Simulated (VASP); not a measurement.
# TiO2: G0W0 quasiparticle levels with r2SCAN

The system is TiO2.

```
CELL_PARAMETERS angstrom
0.00000 2.39683 2.39683
2.39683 0.00000 2.39683
2.39683 2.39683 0.00000
ATOMIC_POSITIONS crystal
Ti 0.00000 0.00000 0.00000
O 0.25000 0.25000 0.25000
O 0.75000 0.75000 0.75000
```

```
Program                         : VASP 6.6.1
Task                            : G0W0 quasiparticle levels
Functional                      : r2SCAN
Potentials or basis             : VASP PAW PBE potentials, release 64 (Ti_sv_GW, O_GW)
Cutoff                          : 500 eV
k mesh                          : 4 × 4 × 4
Occupations                     : gaussian, width 0.01 eV
Spin                            : no spin polarisation
Dipole correction               : no
GW scheme                       : G0W0
GW iterations                   : 1
Cutoff of the response function : 60
Frequency points                : 48
Empty bands                     : 30
Further INCAR settings          : ALGO = EVGW0; EDIFF = 1e-08; NBANDS = 42
```

```json
{"Band gap on the k mesh, mean-field level": "1.51 eV, indirect (least direct gap 2.21 eV)", "Quasiparticle gap": "2.58 eV", "Least direct quasiparticle gap": "3.23 eV"}
```

Mean-field levels at points of the mesh, in eV from the valence-band top:
```tsv
k point	band 8	band 9	band 10	band 11	band 12	band 13	band 14	band 15	band 16
(0.00, 0.00, 0.00)	-6.18	-6.18	-0.91	-0.91	-0.91	1.51	1.51	5.72	5.72
(0.50, 0.00, 0.00)	-5.04	-3.49	-3.36	-2.62	-2.62	1.83	1.83	3.16	5.32
(0.50, 0.50, 0.00)	-4.77	-4.77	-2.14	-2.14	0.00	2.21	2.22	3.19	4.48
```

Run time: 2 min on 1 thread of Intel(R) Xeon(R) Platinum 8488C (Sapphire Rapids), with other jobs on the host, peak memory 0.26 GiB.

Caveat: the k points lie up to 0.57 Å⁻¹ apart; screening cutoff and mesh are small and nothing is extrapolated, so the quasiparticle values aren't converged. A k mesh can miss the band edges.

Refining the calculation:

There is a warning in the output of the VASP run above:

```
Automatic setting of frequency mesh for GW failed. Frequency mesh
properly not suitable for determining QP energies. Consider
increasing number of kpoints.
```

The frequency grid, with NOMEGA = 48 and OMEGAMAX left to VASP, is too coarse for a Kohn–Sham gap of 1.51 eV. The warning speaks of k-points, but it appears when OMEGAMAX/NOMEGA is more than about half the Kohn–Sham gap, and a denser frequency grid ends it on the same k mesh.

The run was repeated with these lines in the INCAR, and nothing else changed:

```
NOMEGA = 96
OMEGAMAX = 30
```

The warning no longer appears. A third run, with NOMEGA = 192, tests whether that is enough.

|  | first run | second run | third run |
| --- | --- | --- | --- |
| quasiparticle gap (eV) | 2.58 | 2.36 | 2.36 |
| least direct quasiparticle gap (eV) | 3.23 | 3.00 | 3.00 |

The coarse grid made the gap 0.22 eV too wide. Refining further doesn't move it, so about 2.36 eV is the value to keep from these settings. The k mesh, the bands and the response cutoff are unchanged, so this says nothing about their convergence.

All runs used VASP 6.6.1, the later ones in a build with local bug fixes that don't change this comparison. The second took 103 s on one core of an Intel Xeon 6975P-C, on a shared host.

Launch command:

```sh
cat potpaw_PBE.64/Ti_sv_GW/POTCAR potpaw_PBE.64/O_GW/POTCAR > POTCAR
cp INCAR.step1 INCAR
mpirun -np 1 vasp_std > vasp.out
cp INCAR.step2 INCAR
mpirun -np 1 vasp_std > vasp.out
cp INCAR.step3 INCAR
mpirun -np 1 vasp_std > vasp.out
```
